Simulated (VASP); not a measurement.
Runs of VASP 6.6.1 on GdO. Symmetry: Pm-3m, No. 221, cubic system. The conventional cell has a = 2.802 Å, b = 2.802 Å, c = 2.802 Å, α = 90.00°, β = 90.00°, γ = 90.00°. Around Gd (site symmetry m-3m) lie 8 O at 2.43 Å. Around O (site symmetry m-3m) lie 8 Gd at 2.43 Å. The cell comes from a database or a generator and needn't be the stable form of this composition.

```csv
spin,U,fixed moment (μB),pressure (GPa),moment (μB)
"collinear, random start",Gd f U = 5 eV,-,41.4,7.24
"collinear, ferromagnetic start",Gd f U = 5 eV,1,(a),1.00
"collinear, zero start",Gd f U = 8 eV,-,(b),7.22
"collinear, ferromagnetic start",Gd f U = 8 eV,4,52.0,4.00
```

Alike in all rows: task single point; level PBEsol+U; potentials or basis VASP PAW PBE potentials, release 64 (Gd, O); cell as given; k mesh 7 × 7 × 7; cutoff (eV) 520; smearing gaussian 0.05 eV.

Problem. Fill in the values left out.

Solution. (a) 37.6; (b) 42.0.

Caveats: the PAW data sets were made with another functional, which shifts forces and pressure a little; a cell with one magnetic atom can't hold antiferromagnetic order, which such compounds often take; the moment is held away from its start (some runs); the total moment is fixed, so each spin has its own Fermi level (some runs).

Time and hardware: 4 timed runs behind this (PBEsol+U single point; inputs of 2 atoms) took 18 to 61 s of wall time each, on one MPI rank of Intel Xeon Platinum 8488C (Sapphire Rapids). Launch command: `mpirun -np 1 vasp_std > vasp.out`. The hosts were shared with other jobs.

Follow-up:

The output of one of the VASP runs behind these results (GdO, PBEsol+U, 7×7×7 mesh) holds a warning:

```
Your highest band is occupied at some k-points! Unless you are
performing a calculation for an insulator or semiconductor, without
unoccupied bands, you have included TOO FEW BANDS!! Please increase
the parameter NBANDS in file INCAR to ensure that the highest band
is unoccupied at all k-points. It is always recommended to include
a few unoccupied bands to accelerate the convergence of
molecular-dynamics runs (even for insulators or semiconductors),
since the presence of unoccupied bands improves wavefunction
prediction and helps to suppress 'band-crossings'.
```

With 17 bands the highest one wasn't always empty. A run without an empty band can't tell whether further states should be occupied, and if they should, its results are off.

So the calculation was run again with this line in the INCAR, and nothing else changed:

```
NBANDS = 24
```

The warning no longer appears.

|  | first run | second run |
| --- | --- | --- |
| pressure (GPa) | 41.36 | 41.18 |
| size of the cell's net moment (μB) | 7.24 | 7.22 |

Here the values hardly move, which could only be known by checking.

Both runs used VASP 6.6.1, the later one in a build with local bug fixes. The second took 31 s on one core of an Intel Xeon Platinum 8375C, on a shared host.
